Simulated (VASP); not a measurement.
# Ga4As3P (Cm) in VASP: further runs

One crystal, Ga4As3P, is run at these levels: r2SCAN, PBEsol; tasks: band structure.

Program: VASP 6.6.1. These are calculated values, not measurements. Logs are shortened: lines on timing, memory, paths and dates and some standing lists are left out, and cuts for length are marked.

### Step 1. Starting point

The structure is monoclinic, space group Cm (No. 8). The conventional cell has a = 13.159 Å, b = 3.968 Å, c = 6.874 Å, α = 90.00°, β = 100.03°, γ = 90.00°. Ga (site symmetry m) has 1 P at 2.37 Å and 3 As at 2.44 Å as nearest neighbours. Ga (site symmetry m) has 1 P at 2.38 Å and 3 As at 2.45 Å as nearest neighbours. Ga (site symmetry m) has 4 As at 2.44 to 2.45 Å as nearest neighbours. Ga (site symmetry m) is surrounded by 2 P at 2.39 Å and 2 As at 2.45 to 2.47 Å. Around As (site symmetry m) lie 4 Ga at 2.44 to 2.45 Å. As (site symmetry m) is surrounded by 4 Ga at 2.45 to 2.47 Å. Around As (site symmetry m) lie 4 Ga at 2.44 to 2.45 Å. Around P (site symmetry m) lie 4 Ga at 2.37 to 2.39 Å.

The cell comes from a database or a generator and needn't be the stable form of this composition.

### Step 2. Band structure, r2SCAN

File INCAR:

```
SYSTEM = Ga4As3P
  ALGO = Normal
  EDIFF = 1E-7
  ENCUT = 520
  ISIF = 2
  ISMEAR = 0
  KPAR = 2
  LASPH = .TRUE.
  LCHARG = .FALSE.
  LMIXTAU = .TRUE.
  LREAL = .FALSE.
  LWAVE = .FALSE.
  METAGGA = R2SCAN
  NBANDS = 46
  NELM = 100
  PREC = Accurate
  SIGMA = 0.02
```

File KPOINTS:

```
k-points
0
G
  7 7 4
  0 0 0
```

File POSCAR:

```
Ga4As3P                                 
1.0
   -2.8061529136      2.8061529136      0.0000000000
   -2.8054223915     -5.6115753051      2.8049232674
    2.8064525504      2.8064525504      5.6122054492
  Ga              As              P             
     4     3     1
Direct
     0.9949888087021419    0.9899776174042838    0.9988032754892526
     0.7512105178926287    0.5024210357852574    0.2429808803081492
     0.5013255271055508    0.0026510542111021    0.4999383871570537
     0.2524556486239079    0.5049112972478158    0.7581098868955775
     0.5617999099164525    0.1235998198329051    0.1846530165120725
     0.3126313960836671    0.6252627921673342    0.4377766120918545
     0.0633587249281853    0.1267174498563707    0.6904756621910205
     0.8122294667474655    0.6244589334949309    0.9372622793550195
```

File KPOINTS_OPT:

```
path GYFLI,I1ZF1,YX1,XGN,MG
20
line-mode
reciprocal
 0.0000000000  0.0000000000  0.0000000000  G
 0.0000000000 -0.5000000000  1.0000000000  Y

 0.0000000000 -0.5000000000  1.0000000000  Y
 0.0000000000  0.2031250000  1.2812500000  F

 0.0000000000  0.2031250000  1.2812500000  F
 0.0000000000 -0.5000000000  0.5000000000  L

 0.0000000000 -0.5000000000  0.5000000000  L
 0.4687500000 -0.7343750000  0.5000000000  I

 0.5312500000 -0.2656250000 -0.5000000000  I1
 0.0000000000  0.0000000000 -0.5000000000  Z

 0.0000000000  0.0000000000 -0.5000000000  Z
 0.0000000000 -1.2031250000 -0.2812500000  F1

 0.0000000000 -0.5000000000  1.0000000000  Y
 0.3125000000 -0.6562500000  1.0000000000  X1

 0.6875000000 -0.3437500000  0.0000000000  X
 0.0000000000  0.0000000000  0.0000000000  G

 0.0000000000  0.0000000000  0.0000000000  G
 0.5000000000 -0.5000000000  0.5000000000  N

 0.5000000000 -0.5000000000  0.0000000000  M
 0.0000000000  0.0000000000  0.0000000000  G
```

Potentials or basis: VASP PAW PBE potentials, release 64 (Ga_d, As, P).

Command:

```bash
> cat potpaw_PBE.64/Ga_d/POTCAR potpaw_PBE.64/As/POTCAR potpaw_PBE.64/P/POTCAR > POTCAR
> mpirun -np 2 vasp_std > vasp.out
```

OUTCAR:

```text
SYSTEM = Ga4As3P
   EDIFF = 1E-7
   ENCUT = 520
   ISIF = 2
   ISMEAR = 0
   LASPH = .TRUE.
   LREAL = .FALSE.
   METAGGA = R2SCAN
   NELM = 100
   PREC = Accurate

 ion  position               nearest neighbor table
   1  0.995  0.990  0.999-   8 2.37   5 2.44   5 2.44   7 2.44
   2  0.751  0.502  0.243-   8 2.38   6 2.45   6 2.45   5 2.45
   3  0.501  0.003  0.500-   5 2.44   7 2.44   7 2.44   6 2.45
   4  0.252  0.505  0.758-   8 2.39   8 2.39   7 2.45   6 2.47
   5  0.562  0.124  0.185-   3 2.44   1 2.44   1 2.44   2 2.45
   6  0.313  0.625  0.438-   3 2.45   2 2.45   2 2.45   4 2.47
   7  0.063  0.127  0.690-   3 2.44   3 2.44   1 2.44   4 2.45
   8  0.812  0.624  0.937-   1 2.37   2 2.38   4 2.39   4 2.39

  LATTYP: Found a base centered monoclinic cell.
 ALAT       =    13.1591062992
 B/A-ratio  =     0.3015781937
 C/A-ratio  =     0.5223611185
 COS(beta)  =    -0.1742360578

  Lattice vectors:

 A1 = (  -5.6115753051,  -2.8054223915,   2.8049232674)
 A2 = (  -2.8054223915,  -5.6115753051,   2.8049232674)
 A3 = (   2.8064525504,   2.8064525504,   5.6122054492)

Analysis of symmetry for initial positions (statically):
=====================================================================
 Subroutine PRICEL returns:
 Original cell was already a primitive cell.

 Routine SETGRP: Setting up the symmetry group for a
 base centered monoclinic supercell.

 Subroutine GETGRP returns: Found  2 space group operations
 (whereof  2 operations were pure point group operations)
 out of a pool of  4 trial point group operations.

The static configuration has the point symmetry C_1h.

Analysis of symmetry for dynamics (positions and initial velocities):
=====================================================================
 Subroutine PRICEL returns:
 Original cell was already a primitive cell.

 Routine SETGRP: Setting up the symmetry group for a
 base centered monoclinic supercell.

 Subroutine GETGRP returns: Found  2 space group operations
 (whereof  2 operations were pure point group operations)
 out of a pool of  4 trial point group operations.

The dynamic configuration has the point symmetry C_1h.

 Subroutine INISYM returns: Found  2 space group operations
 (whereof  2 operations are pure point group operations),
 and found     1 'primitive' translations

----------------------------------------------------------------------------------------

                                     Primitive cell

  volume of cell :     176.7362

  direct lattice vectors                    reciprocal lattice vectors
    -2.806152914  2.806152914  0.000000000    -0.222734147  0.133625621  0.044559818
    -2.805422392 -5.611575305  2.804923267    -0.089108526 -0.089108526  0.089119635
     2.806452550  2.806452550  5.612205449     0.044535536  0.044535536  0.133641982

  length of vectors
     3.968499509  6.872246120  6.873805485     0.263537254  0.154346909  0.147739661

  position of ions in fractional coordinates (direct lattice)
     0.994988809  0.989977617  0.998803275
     0.751210518  0.502421036  0.242980880
     0.501325527  0.002651054  0.499938387
     0.252455649  0.504911297  0.758109887
     0.561799910  0.123599820  0.184653017
     0.312631396  0.625262792  0.437776612
     0.063358725  0.126717450  0.690475662
     0.812229467  0.624458933  0.937262279

  ion indices of the primitive-cell ions
   primitive index   ion index
                 1           1
                 2           2
                 3           3
                 4           4
                 5           5
                 6           6
                 7           7
                 8           8

----------------------------------------------------------------------------------------

 KPOINTS: k-points

Automatic generation of k-mesh.
 Grid dimensions read from file:
 generate k-points for:    7    7    4

 Generating k-lattice:

  Cartesian coordinates                     Fractional coordinates (reciprocal lattice)
    -0.031819164  0.019089374  0.006365688     0.142857143  0.000000000 -0.000000000
    -0.012729789 -0.012729789  0.012731376     0.000000000  0.142857143  0.000000000
     0.011133884  0.011133884  0.033410496     0.000000000  0.000000000  0.250000000

  Length of vectors
     0.037648179  0.022049558  0.036934915

  Shift w.r.t. Gamma in fractional coordinates (k-lattice)
     0.000000000  0.000000000  0.000000000

 Subroutine IBZKPT returns following result:
 ===========================================

 Found     60 irreducible k-points:

 Following reciprocal coordinates:
            Coordinates               Weight
  0.000000  0.000000  0.000000      1.000000
  0.142857 -0.000000 -0.000000      4.000000
  0.285714 -0.000000 -0.000000      4.000000
  0.428571 -0.000000  0.000000      4.000000
  0.000000  0.142857  0.000000      2.000000
  0.142857  0.142857 -0.000000      4.000000
[... 16 lines left out ...]
 -0.142857  0.000000  0.250000      4.000000
  0.000000  0.142857  0.250000      2.000000
 [... further k-points ...]
   k-points           NKPTS =     60   k-points in BZ     NKDIM =     60   number of bands    NBANDS=     46
   number of dos      NEDOS =    301   number of ions     NIONS =      8
   total plane-waves  NPLWV =  87480
   dimension x,y,z NGX =    30 NGY =   54 NGZ =   54
   dimension x,y,z NGXF=    60 NGYF=  108 NGZF=  108
   ions per type =               4   3   1
   NGX,Y,Z   is equivalent  to a cutoff of  12.57, 13.06, 13.06 a.u.
   NGXF,Y,Z  is equivalent  to a cutoff of  25.13, 26.13, 26.12 a.u.
 SYSTEM =  Ga4As3P
   PREC   = accura    normal or accurate (medium, high low for compatibility)
   ISTART =      0    job   : 0-new  1-cont  2-samecut
   ICHARG =      2    charge: 1-file 2-atom 10-const
   ISPIN  =      1    spin polarized calculation?
   LNONCOLLINEAR =      F non collinear calculations
   LSORBIT =      F    spin-orbit coupling
   LASPH  =      T    aspherical Exc in radial PAW
   ENCUT  =  520.0 eV  38.22 Ry    6.18 a.u.   7.38 12.78 12.78*2*pi/ulx,y,z
   NELM   =    100;   NELMIN=  2; NELMDL= -5     # of ELM steps
   EDIFF  = 0.1E-06   stopping-criterion for ELM
   LREAL  =      F    real-space projection
   EDIFFG = 0.1E-05   stopping-criterion for IOM
   NSW    =      0    number of steps for IOM
   IBRION =     -1    ionic relax: 0-MD 1-quasi-New 2-CG
   NFREE  =      0    steps in history (QN), initial steepest desc. (CG)
   ISIF   =      2    stress and relaxation
   ISYM   =      2    0-nonsym 1-usesym 2-fastsym
   POTIM  = 0.5000    time-step for ionic-motion
   TEBEG  =    0.0;   TEEND  =   0.0 temperature during run
   PSTRESS=    0.0 pullay stress
   NELECT =      72.0000    total number of electrons
   NUPDOWN=      -1.0000    fix difference up-down
   EMIN   =  10.00;   EMAX   =-10.00  energy-range for DOS
   EFERMI =   0.00;   METHOD = LEGACY
   ISMEAR =     0;   SIGMA  =   0.02  broadening in eV -4-tet -1-fermi 0-gaus
   EFERMI_NEDOS =   21; number of points for ismear=-14 and -15
   IALGO  =     38    algorithm
   IMIX   =      4    mixing-type and parameters
     AMIX     =   0.40;   BMIX     =  1.00
     AMIX_MAG =   1.60;   BMIX_MAG =  1.00
  volume/ion in A,a.u.               =      22.09       149.08
  Fermi-wavevector in a.u.,A,eV,Ry     =   1.213604  2.293380 20.039143  1.472835
  Thomas-Fermi vector in A             =   2.349051
   LORBIT       =      0    0 simple, 1 ext, 2 COOP (PROOUT), +10 PAW based schemes
   METAGGA = R2SCAN    functional components
   LHFCALC =     F    Hartree Fock is set to
   AEXX    =    0.0000 exact exchange contribution
   IVDW    =     0    specifies the selected vdW correction
   LEPSILON=     F    determine dielectric tensor
   LRPA    =     F    only Hartree local field effects (RPA)
 non-spin polarized calculation
 Gauss-broadening in eV      SIGMA  =   0.02
  energy-cutoff  :      520.00
  volume of cell :      176.74
 maximum number of plane-waves:      4825
 NGX is ok and might be reduce to    30
   NGX = 15   NGY = 25   NGZ = 25

 number of electron      72.0000013 magnetization

 Free energy of the ion-electron system (eV)
  ---------------------------------------------------
  ext. energy  EPLUGINS =         0.00000000
  ---------------------------------------------------
  free energy    TOTEN  =      -102.58607757 eV

  energy without entropy =     -102.58607757  energy(sigma->0) =     -102.58607757

 E-fermi :   4.0059     XC(G=0): -10.3055

 val. band max:        3.8557315424   @ k =   0.0000   0.0000   0.0000
 cond. band min:       5.0814602906   @ k =   0.0000   0.0000   0.0000
 fundamental gap:      1.2257287483
 Fermi energy:         4.0059000490

 k-point     1 :       0.0000    0.0000    0.0000
  band No.  band energies     occupation
      1     -11.4880      2.00000
      2     -11.4655      2.00000
      3     -11.4313      2.00000
      4     -11.3986      2.00000
      5     -11.3779      2.00000
      6     -11.3466      2.00000
[... 38 lines left out ...]
     45       8.8272      0.00000
     46       8.9658      0.00000

 k-point     2 :       0.1429   -0.0000   -0.0000
  band No.  band energies     occupation
      1     -11.4867      2.00000
      2     -11.4662      2.00000
      3     -11.4345      2.00000
      4     -11.4027      2.00000
      5     -11.3742      2.00000
      6     -11.3454      2.00000
[... 38 lines left out ...]
     45       8.5479      0.00000
     46       8.7259      0.00000

 k-point     3 :       0.2857   -0.0000   -0.0000
  band No.  band energies     occupation
      1     -11.4874      2.00000
      2     -11.4693      2.00000
      3     -11.4425      2.00000
      4     -11.4138      2.00000
      5     -11.3703      2.00000
      6     -11.3491      2.00000
[... 1018 lines left out ...]
     45       8.9434      0.00000
     46       9.2211      0.00000

 k-point    24 :       0.0000    0.1429    0.2500
  band No.  band energies     occupation
      1     -11.4866      2.00000
      2     -11.4627      2.00000
      3     -11.4225      2.00000
      4     -11.3964      2.00000
      5     -11.3886      2.00000
      6     -11.3445      2.00000
[... 38 lines left out ...]
     45       8.8954      0.00000
     46       9.0027      0.00000

 [... further k-points ...]

------------------------ aborting loop because EDIFF is reached ----------------------------------------

  FORCE on cell =-STRESS in cart. coord.  units (eV):
  Direction    XX          YY          ZZ          XY          YZ          ZX
  --------------------------------------------------------------------------------------
  -------------------------------------------------------------------------------------
  Total        0.0644919      0.0644919      0.0399591     -0.0044060     -0.0075734     -0.0075748
  in kB        0.5846425      0.5846425      0.3622436     -0.0399417     -0.0686556     -0.0686684
  external PRESSURE =       0.5105096 kB  Pullay stress =       0.0000000 kB

 VOLUME and BASIS-vectors are now :
 -----------------------------------------------------------------------------
  energy-cutoff  :      520.00
  volume of cell :      176.74
      direct lattice vectors                 reciprocal lattice vectors
    -2.806152914  2.806152914  0.000000000    -0.222734147  0.133625621  0.044559818
    -2.805422392 -5.611575305  2.804923267    -0.089108526 -0.089108526  0.089119635
     2.806452550  2.806452550  5.612205449     0.044535536  0.044535536  0.133641982

 POSITION                                       TOTAL-FORCE (eV/Angst)
 -----------------------------------------------------------------------------------
     -2.76630      0.03985      8.38230         0.011149      0.011149     -0.013032
     -2.83560     -0.02945      2.77291         0.000964      0.000964      0.009708
     -0.01118      2.79497      2.81319        -0.005555     -0.005555      0.018415
      0.00268      0.00268      5.67091        -0.002439     -0.002439      0.000603
     -1.40503      1.40113      1.38300        -0.001904     -0.001904     -0.000993
     -1.40282     -1.40282      4.21071         0.001098      0.001098     -0.002613
      1.40450      1.40450      4.23052        -0.000415     -0.000415     -0.006145
     -1.40073      1.40542      7.01167        -0.002898     -0.002898     -0.005943
 -----------------------------------------------------------------------------------
    total drift:                                0.004831      0.004836      0.018815

  FREE ENERGIE OF THE ION-ELECTRON SYSTEM (eV)
  ---------------------------------------------------
  free  energy   TOTEN  =      -102.5860775661 eV

  energy  without entropy=     -102.5860775661  energy(sigma->0) =     -102.58607757
```

Wall time 37 min (2 MPI ranks of AMD EPYC 9R14 (Zen 4), shared host); peak memory 0.78 GiB.

Results:

```
Free energy             : -102.5861 eV
Pressure                : 0.1 GPa
Largest force           : 0.020 eV/Å
Band gap on the k mesh  : 1.23 eV, direct
Band gap along the path : 1.23 eV, direct
```

Forces in eV/Å, atoms in the order of the input:
```
Ga   0.011  0.011 -0.013
Ga   0.001  0.001  0.010
Ga  -0.006 -0.006  0.018
Ga  -0.002 -0.002  0.001
As  -0.002 -0.002 -0.001
As   0.001  0.001 -0.003
As   0.000  0.000 -0.006
P   -0.003 -0.003 -0.006
```

Levels at the corners of the path, in eV from the valence-band top:
| point | band 34 | band 35 | band 36 | band 37 | band 38 | band 39 |
| --- | --- | --- | --- | --- | --- | --- |
| Γ | -0.05 | -0.02 | 0.00 | 1.23 | 1.47 | 2.40 |
| Y | -0.77 | -0.58 | -0.58 | 1.46 | 1.74 | 1.77 |
| Y | -0.77 | -0.58 | -0.58 | 1.46 | 1.74 | 1.77 |
| F | -1.05 | -0.95 | -0.89 | 2.09 | 2.27 | 2.72 |
| F | -1.05 | -0.95 | -0.89 | 2.09 | 2.27 | 2.72 |
| L | -1.97 | -0.88 | -0.62 | 2.24 | 2.51 | 2.78 |
| L | -1.97 | -0.88 | -0.62 | 2.24 | 2.51 | 2.78 |
| I | -2.31 | -1.57 | -1.47 | 1.90 | 2.07 | 2.50 |
| I1 | -2.31 | -1.57 | -1.47 | 1.90 | 2.07 | 2.50 |
| Z | -1.23 | -1.11 | -1.08 | 2.49 | 2.93 | 2.98 |
| Z | -1.23 | -1.11 | -1.08 | 2.49 | 2.93 | 2.98 |
| F1 | -1.05 | -0.95 | -0.89 | 2.09 | 2.27 | 2.72 |
| Y | -0.77 | -0.58 | -0.58 | 1.46 | 1.74 | 1.77 |
| X1 | -2.11 | -1.77 | -1.62 | 2.50 | 3.11 | 3.22 |
| X | -2.11 | -1.77 | -1.62 | 2.50 | 3.11 | 3.22 |
| Γ | -0.05 | -0.02 | 0.00 | 1.23 | 1.47 | 2.40 |
| Γ | -0.05 | -0.02 | 0.00 | 1.23 | 1.47 | 2.40 |
| N | -2.02 | -1.21 | -1.19 | 1.45 | 1.74 | 1.96 |
| M | -2.71 | -1.90 | -1.72 | 3.26 | 3.38 | 3.49 |
| Γ | -0.05 | -0.02 | 0.00 | 1.23 | 1.47 | 2.40 |

Caveat: the PAW data sets were made with another functional, which shifts forces and pressure a little. r2SCAN opens gaps a little over a GGA but as a rule still falls short of measured ones.

(Part 1 of 2 ends here.)
